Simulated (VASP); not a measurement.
**BeOs3: convergence with the SCF solver and smearing**

A convergence test on BeOs3: the SCF solver and smearing. The atoms are off their equilibrium sites, so that forces can be compared too. The series runs use PBEsol, on a cell relaxed with PBE. The SCF solver tried: ALGO = Normal; ALGO = Fast; ALGO = VeryFast; ALGO = All; ALGO = Damped; AMIX = 0.1, BMIX = 0.01; AMIX = 0.8; IMIX = 1, AMIX = 0.2. The smearing tried: ISMEAR = -1, SIGMA = 0.01; ISMEAR = -1, SIGMA = 0.05; ISMEAR = -1, SIGMA = 0.1; ISMEAR = -1, SIGMA = 0.2; ISMEAR = -1, SIGMA = 0.5; ISMEAR = 1, SIGMA = 0.01; ISMEAR = 1, SIGMA = 0.05; ISMEAR = 1, SIGMA = 0.1; ISMEAR = 1, SIGMA = 0.2; ISMEAR = 1, SIGMA = 0.5; ISMEAR = -5. The cell is invented: it takes the structure of a Materials Project entry for MgRh3 (space group 44 there), with all of its atoms replaced by other elements, volume scaled by an estimate. It may not be a known or stable phase.

Main program and level: VASP 6.6.1; PBE; plane waves and PAW (Os, Be), in the first sound run; inputs show where later runs differ.

This is a report of a sequence of runs, with most program output left out.

## 1. The structure

Before any relaxation, the start is as follows. Symmetry: Imm2, No. 44, orthorhombic system. The conventional cell has a = 2.604 Å, b = 8.227 Å, c = 4.451 Å, α = 90.00°, β = 90.00°, γ = 90.00°. Nearest to Os lie 3 Be at 2.50 to 2.58 Å and 9 Os at 2.52 to 2.60 Å. Nearest to Os lie 8 Os at 2.52 to 2.60 Å and 4 Be at 2.53 to 2.63 Å. Nearest to Be lie 10 Os at 2.50 to 2.63 Å and 2 Be at 2.60 Å. It derives from MgRh3. it takes the structure of a Materials Project entry for MgRh3 (space group 44 there), with all of its atoms replaced by other elements, volume scaled by an estimate. Farther neighbours are not listed.

As a file:

```cif
data_structure
_symmetry_space_group_name_H-M 'P 1'
_symmetry_Int_Tables_number 1
_cell_length_a 4.8548
_cell_length_b 4.8548
_cell_length_c 4.8548
_cell_angle_alpha 148.892
_cell_angle_beta 64.161
_cell_angle_gamma 125.426
_cell_volume 47.67
loop_
_atom_site_label
_atom_site_type_symbol
_atom_site_fract_x
_atom_site_fract_y
_atom_site_fract_z
_atom_site_occupancy
Os1 Os 0.74057 0.99453 0.74604 1
Os2 Os 0.24848 0.99453 0.25396 1
Os3 Os 0.67850 0.67850 0.00000 1
Be4 Be 0.16578 0.66578 0.50000 1
```

## 2. Relaxation of the start cell

Properties are meant for the cell that this level of theory prefers, so cell and atoms are relaxed first (ISIF = 3) until forces and stress are small; EDIFFG sets the threshold. PBE, the usual starting point, adds the gradient of the density.

Contents of INCAR:

```
SYSTEM = BeOs3
PREC = Accurate
ENCUT = 400
EDIFF = 1E-06
NELM = 100
ISMEAR = -1
SIGMA = 0.05
LREAL = .FALSE.
ALGO = Normal
GGA = PE
LORBIT = 11
LWAVE = .FALSE.
LCHARG = .FALSE.
KPAR = 2
IBRION = 2
NSW = 60
ISIF = 3
EDIFFG = -0.01
```

Contents of POSCAR:

```
BeOs3
1.0
   -1.3017810000      4.1134900000      2.2256720000
    1.3017810000     -4.1134900000      2.2256720000
    1.3017810000      4.1134900000     -2.2256720000
Os Be
3 1
Direct
    0.7405709800      0.9945265800      0.7460444000
    0.2484821800      0.9945265800      0.2539556000
    0.6785007300      0.6785007300      0.0000000000
    0.1657841000      0.6657841000      0.5000000000
```

Contents of KPOINTS:

```
Automatic mesh
0
Gamma
8 8 8
0 0 0
```

Potentials, in the order of the species: Os and Be (PBE family, release 64).

On the command line:

```bash
> mpirun -np 2 vasp_std
```

Elapsed: 5.5 min, on 2 MPI ranks of AMD EPYC 9R14 (Zen 4), shared host; peak memory 0.42 GiB; 11 min of CPU time.

After so large a change of volume the plane waves of the start cell no longer fit, so the final stress carries a basis-set error. The run keeps the 4 symmetry operations of its start, so it cannot find a distortion of lower symmetry.

Step by step (22 of 26):

| step | energy less that of the first step (eV) | largest force (eV/Å) | pressure (GPa) | volume (Å³) |
| --- | --- | --- | --- | --- |
| 1 | 0.0000 | 0.6776 | 50.05 | 47.67 |
| 2 | 4.6912 | 0.9028 | -49.15 | 78.22 |
| 3 | -0.8268 | 0.5426 | -6.41 | 54.68 |
| 5 | -0.8477 | 0.5080 | -0.28 | 53.62 |
| 6 | -0.8686 | 0.2096 | 0.29 | 53.58 |
| 7 | -0.8691 | 0.2119 | 0.43 | 53.57 |
| 8 | -0.8787 | 0.2166 | -0.65 | 53.80 |
| 9 | -0.8799 | 0.3181 | -1.14 | 53.92 |
| 11 | -0.8852 | 0.3175 | 1.63 | 53.51 |
| 12 | -0.8902 | 0.2402 | 1.23 | 53.60 |
| 13 | -0.8964 | 0.2016 | 0.15 | 53.87 |
| 14 | -0.9006 | 0.1175 | -0.24 | 54.00 |
| 15 | -0.9015 | 0.0881 | -0.50 | 54.09 |
| 16 | -0.9020 | 0.0819 | 0.61 | 53.92 |
| 18 | -0.9026 | 0.0668 | 0.11 | 54.00 |
| 19 | -0.9027 | 0.0469 | -0.24 | 54.06 |
| 20 | -0.9027 | 0.0524 | -0.15 | 54.04 |
| 21 | -0.9032 | 0.0388 | -0.12 | 54.04 |
| 22 | -0.9035 | 0.0262 | -0.06 | 54.02 |
| 24 | -0.9036 | 0.0171 | 0.09 | 53.99 |
| 25 | -0.9036 | 0.0143 | 0.15 | 53.99 |
| 26 | -0.9036 | 0.0084 | -0.02 | 54.02 |

| conventional cell, symmetrised | before | after | change |
| --- | --- | --- | --- |
| a (Å) | 2.604 | 2.731 | +4.9 % |
| b (Å) | 8.227 | 8.700 | +5.7 % |
| c (Å) | 4.451 | 4.546 | +2.1 % |
| volume (Å³/atom) | 11.92 | 13.50 | +13.3 % |

The atoms that moved most (Å, as changes of fractional coordinates times the final cell):

| atom | dx | dy | dz | length |
| --- | --- | --- | --- | --- |
| Os2 | 0.000 | 0.105 | 0.032 | 0.110 |
| Os1 | 0.000 | -0.105 | 0.032 | 0.110 |
| Be4 | 0.000 | 0.000 | -0.085 | 0.085 |
| Os3 | 0.000 | 0.000 | 0.021 | 0.021 |

Final coordinates:

```xyz
4
Lattice="-1.3657 4.3500 2.2731 1.3657 -4.3500 2.2731 1.3657 4.3500 -2.2731" Properties=species:S:1:pos:R:3 pbc="T T T"
Os    1.3657    2.0359    2.2806
Os    1.3657   -2.0359    2.2806
Os    0.0000    0.0000    3.1053
Be    1.3657    0.0000    0.6682
```

This step gave:

| Item | Value |
| --- | --- |
| electrons | 26 |
| bands | 17 |
| irreducible k-points | 95 |
| symmetry operations | 4 |
| free energy (TOTEN) | -36.78 eV |
| energy at zero smearing | -36.76 eV |
| Fermi energy | 7.819 eV |
| pressure | -0.02353 GPa |
| metallic | yes |
| SCF cycles over all ionic steps | 173 |

It ends with a largest force of 0.008 eV/Å and a pressure of -0.02 GPa.

(Continued.)

[Lines on the potential files, build, host, timing and source positions are cut from VASP's logs without a mark.]

[Logs are printed without paths, hosts, clocks, repeated set-up lines and the standing remarks that a program may print on its own settings, such as how far it seeks lower states.]

[Hosts, paths, dates, database ids (printed as entryN), source tags and the programs' standing remarks are cut or masked in the printed files.]

[In band tables of VASP the shares of atoms and orbitals are scaled to a sum of 1 inside the atoms' spheres.]
